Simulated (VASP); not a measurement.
# LiH (Fm-3m) in VASP: a series of runs

One crystal, LiH, is run at these levels: PBE, RPBE, revPBE+D4; tasks: single point, relaxation of the atoms.

Everything below comes from runs of VASP 6.6.1. Logs are shortened: lines on timing, memory, paths and dates and some standing lists are left out, and cuts for length are marked.

### 1 Starting point

Symmetry: Fm-3m, No. 225, cubic system. The conventional cell has a = 4.074 Å, b = 4.074 Å, c = 4.074 Å, α = 90.00°, β = 90.00°, γ = 90.00°. Li (site symmetry m-3m) has 6 H at 2.04 Å as nearest neighbours. Around H (site symmetry m-3m) lie 6 Li at 2.04 Å.

### 2 Single point, PBE

INCAR

```
SYSTEM = LiH
PREC = Accurate ; ENCUT = 450
EDIFF = 1E-7 ; ISMEAR = 0
SIGMA = 0.02 ; LREAL = .FALSE.
LASPH = .TRUE. ; NELM = 80
ALGO = Normal ; ISIF = 2
LWAVE = .FALSE. ; LCHARG = .TRUE.
GGA = PE ; LELF = .TRUE.
LVHAR = .TRUE. ; NBANDS = 8
```

KPOINTS

```
Automatic mesh
0
G
  6 6 6
  0 0 0
```

POSCAR

```
LiH
1.0
    0.0000000000      2.0367500000      2.0367500000
    2.0367500000      0.0000000000      2.0367500000
    2.0367500000      2.0367500000      0.0000000000
Li H
1 1
Direct
    0.0000000000      0.0000000000      0.0000000000
    0.5000000000      0.5000000000      0.5000000000
```

Potentials or basis: VASP PAW PBE potentials, release 64 (Li_GW, H_GW).

Launch:

```console
> cat potpaw_PBE.64/Li_GW/POTCAR potpaw_PBE.64/H_GW/POTCAR > POTCAR
> mpirun -np 1 vasp_std > vasp.out
```

OUTCAR:

```text
SYSTEM = LiH
   PREC = Accurate
   ENCUT = 450
   EDIFF = 1E-7
   ISMEAR = 0
   LREAL = .FALSE.
   LASPH = .TRUE.
   NELM = 80
   ISIF = 2
   GGA = PE

 ion  position               nearest neighbor table
   1  0.000  0.000  0.000-   2 2.04   2 2.04   2 2.04   2 2.04   2 2.04   2 2.04
   2  0.500  0.500  0.500-   1 2.04   1 2.04   1 2.04   1 2.04   1 2.04   1 2.04

  LATTYP: Found a face centered cubic cell.
 ALAT       =     4.0735000000

  Lattice vectors:

 A1 = (   0.0000000000,   2.0367500000,   2.0367500000)
 A2 = (   2.0367500000,   0.0000000000,   2.0367500000)
 A3 = (   2.0367500000,   2.0367500000,   0.0000000000)

Analysis of symmetry for initial positions (statically):
=====================================================================
 Subroutine PRICEL returns:
 Original cell was already a primitive cell.

 Routine SETGRP: Setting up the symmetry group for a
 face centered cubic supercell.

 Subroutine GETGRP returns: Found 48 space group operations
 (whereof 48 operations were pure point group operations)
 out of a pool of 48 trial point group operations.

The static configuration has the point symmetry O_h .

Analysis of symmetry for dynamics (positions and initial velocities):
=====================================================================
 Subroutine PRICEL returns:
 Original cell was already a primitive cell.

 Routine SETGRP: Setting up the symmetry group for a
 face centered cubic supercell.

 Subroutine GETGRP returns: Found 48 space group operations
 (whereof 48 operations were pure point group operations)
 out of a pool of 48 trial point group operations.

The dynamic configuration has the point symmetry O_h .

 Subroutine INISYM returns: Found 48 space group operations
 (whereof 48 operations are pure point group operations),
 and found     1 'primitive' translations

----------------------------------------------------------------------------------------

                                     Primitive cell

  volume of cell :      16.8983

  direct lattice vectors                    reciprocal lattice vectors
     0.000000000  2.036750000  2.036750000    -0.245489137  0.245489137  0.245489137
     2.036750000  0.000000000  2.036750000     0.245489137 -0.245489137  0.245489137
     2.036750000  2.036750000  0.000000000     0.245489137  0.245489137 -0.245489137

  length of vectors
     2.880399473  2.880399473  2.880399473     0.425199658  0.425199658  0.425199658

[... 75 lines left out ...]
   IBRION =     -1    ionic relax: 0-MD 1-quasi-New 2-CG
   NFREE  =      0    steps in history (QN), initial steepest desc. (CG)
   ISIF   =      2    stress and relaxation
   ISYM   =      2    0-nonsym 1-usesym 2-fastsym
   POTIM  = 0.5000    time-step for ionic-motion
   TEBEG  =    0.0;   TEEND  =   0.0 temperature during run
   PSTRESS=    0.0 pullay stress
   NELECT =       2.0000    total number of electrons
   NUPDOWN=      -1.0000    fix difference up-down
   EMIN   =  10.00;   EMAX   =-10.00  energy-range for DOS
   EFERMI =   0.00;   METHOD = LEGACY
   ISMEAR =     0;   SIGMA  =   0.02  broadening in eV -4-tet -1-fermi 0-gaus
   EFERMI_NEDOS =   21; number of points for ismear=-14 and -15
   IALGO  =     38    algorithm
   IMIX   =      4    mixing-type and parameters
     AMIX     =   0.40;   BMIX     =  1.00
     AMIX_MAG =   1.60;   BMIX_MAG =  1.00
  volume/ion in A,a.u.               =       8.45        57.02
  Fermi-wavevector in a.u.,A,eV,Ry     =   0.803780  1.518924  8.790207  0.646062
  Thomas-Fermi vector in A             =   1.911712
   LORBIT       =      0    0 simple, 1 ext, 2 COOP (PROOUT), +10 PAW based schemes
   GGA     = PE    functional components
   LHFCALC =     F    Hartree Fock is set to
   AEXX    =    0.0000 exact exchange contribution
   IVDW    =     0    specifies the selected vdW correction
   LEPSILON=     F    determine dielectric tensor
   LRPA    =     F    only Hartree local field effects (RPA)
 non-spin polarized calculation
 Gauss-broadening in eV      SIGMA  =   0.02
  energy-cutoff  :      450.00
  volume of cell :       16.90
 maximum number of plane-waves:       375
   NGX =  9   NGY =  9   NGZ =  9

 number of electron       2.0000000 magnetization

 Free energy of the ion-electron system (eV)
  ---------------------------------------------------
  ext. energy  EPLUGINS =         0.00000000
  ---------------------------------------------------
  free energy    TOTEN  =        -6.10811552 eV

  energy without entropy =       -6.10811552  energy(sigma->0) =       -6.10811552

 E-fermi :  -2.6329     XC(G=0):  -8.0334

 val. band max:       -2.7456695429   @ k =   0.5000   0.5000   0.0000
 cond. band min:       0.2649542902   @ k =   0.5000   0.5000   0.0000
 fundamental gap:      3.0106238331
 Fermi energy:        -2.6328749116

 k-point     1 :       0.0000    0.0000    0.0000
  band No.  band energies     occupation
      1      -8.0228      2.00000
      2      12.7454      0.00000
      3      14.6624      0.00000
      4      14.6624      0.00000
      5      14.6624      0.00000
      6      19.2987      0.00000
      7      19.2987      0.00000
      8      19.2987      0.00000
[... 155 lines left out ...]
 k-point    16 :      -0.3333    0.5000    0.1667
  band No.  band energies     occupation
      1      -2.9015      2.00000
      2       1.2510      0.00000
      3       4.1730      0.00000
      4       8.4458      0.00000
      5      14.2019      0.00000
      6      16.6032      0.00000
      7      25.4263      0.00000
      8      25.5515      0.00000

------------------------ aborting loop because EDIFF is reached ----------------------------------------

  FORCE on cell =-STRESS in cart. coord.  units (eV):
  Direction    XX          YY          ZZ          XY          YZ          ZX
  --------------------------------------------------------------------------------------
  -------------------------------------------------------------------------------------
  Total       -0.2380162     -0.2380162     -0.2380162      0.0000000      0.0000000      0.0000000
  in kB      -22.5670082    -22.5670082    -22.5670082      0.0000000      0.0000000      0.0000000
  external PRESSURE =     -22.5670082 kB  Pullay stress =       0.0000000 kB

 VOLUME and BASIS-vectors are now :
 -----------------------------------------------------------------------------
  energy-cutoff  :      450.00
  volume of cell :       16.90
      direct lattice vectors                 reciprocal lattice vectors
     0.000000000  2.036750000  2.036750000    -0.245489137  0.245489137  0.245489137
     2.036750000  0.000000000  2.036750000     0.245489137 -0.245489137  0.245489137
     2.036750000  2.036750000  0.000000000     0.245489137  0.245489137 -0.245489137

 POSITION                                       TOTAL-FORCE (eV/Angst)
 -----------------------------------------------------------------------------------
      0.00000      0.00000      0.00000         0.000000      0.000000      0.000000
      2.03675      2.03675      2.03675        -0.000000     -0.000000     -0.000000
 -----------------------------------------------------------------------------------
    total drift:                                0.000000      0.000000      0.000000

  FREE ENERGIE OF THE ION-ELECTRON SYSTEM (eV)
  ---------------------------------------------------
  free  energy   TOTEN  =        -6.1081155230 eV

  energy  without entropy=       -6.1081155230  energy(sigma->0) =       -6.10811552
```

OSZICAR:

```text
N       E                     dE             d eps       ncg     rms          rms(c)
DAV:   1    -0.559685981272E+01   -0.55969E+01   -0.12390E+03   280   0.191E+02
DAV:   2    -0.632188817887E+01   -0.72503E+00   -0.72503E+00   368   0.131E+01
DAV:   3    -0.632408804337E+01   -0.21999E-02   -0.21999E-02   280   0.812E-01
DAV:   4    -0.632409005602E+01   -0.20126E-05   -0.20126E-05   408   0.207E-02
DAV:   5    -0.632409005641E+01   -0.39496E-09   -0.39500E-09   264   0.265E-04    0.271E+00
DAV:   6    -0.616078829701E+01    0.16330E+00   -0.14074E-01   272   0.104E+00    0.138E+00
DAV:   7    -0.610662603407E+01    0.54162E-01   -0.17784E-01   256   0.135E+00    0.225E-01
DAV:   8    -0.610815190039E+01   -0.15259E-02   -0.33164E-03   264   0.294E-01    0.345E-02
DAV:   9    -0.610811850787E+01    0.33393E-04   -0.88934E-05   304   0.292E-02    0.306E-03
DAV:  10    -0.610811574801E+01    0.27599E-05   -0.40462E-06   328   0.119E-02    0.277E-03
DAV:  11    -0.610811562651E+01    0.12150E-06   -0.30811E-07   288   0.150E-03    0.255E-04
DAV:  12    -0.610811549217E+01    0.13434E-06   -0.59163E-09   152   0.538E-04    0.224E-04
DAV:  13    -0.610811552300E+01   -0.30825E-07   -0.27721E-09   128   0.201E-04
   1 F= -.61081155E+01 E0= -.61081155E+01  d E =-.240826E-17
```

Run time: 4.6 s. Hardware: 1 thread of Intel Xeon Platinum 8488C (Sapphire Rapids), shared host; peak memory 0.12 GiB.

Results:

| Item | Value |
| --- | --- |
| Free energy | -6.1081 eV |
| Pressure | -2.3 GPa |
| Band gap on the k mesh | 3.01 eV, direct |

Levels at points of the mesh, in eV from the valence-band top:
```
           k point  band 1  band 2  band 3  band 4  band 5
(0.00, 0.00, 0.00)   -5.28   15.49   17.41   17.41   17.41
(0.50, 0.00, 0.00)   -2.49    4.78   13.29   16.07   16.07
(0.50, 0.50, 0.00)    0.00    3.01   10.59   10.59   13.68
```

Caveat: the k mesh is coarse (spacing up to 0.45 Å⁻¹), so the values aren't converged.

(Continued in part 2 of 2.)
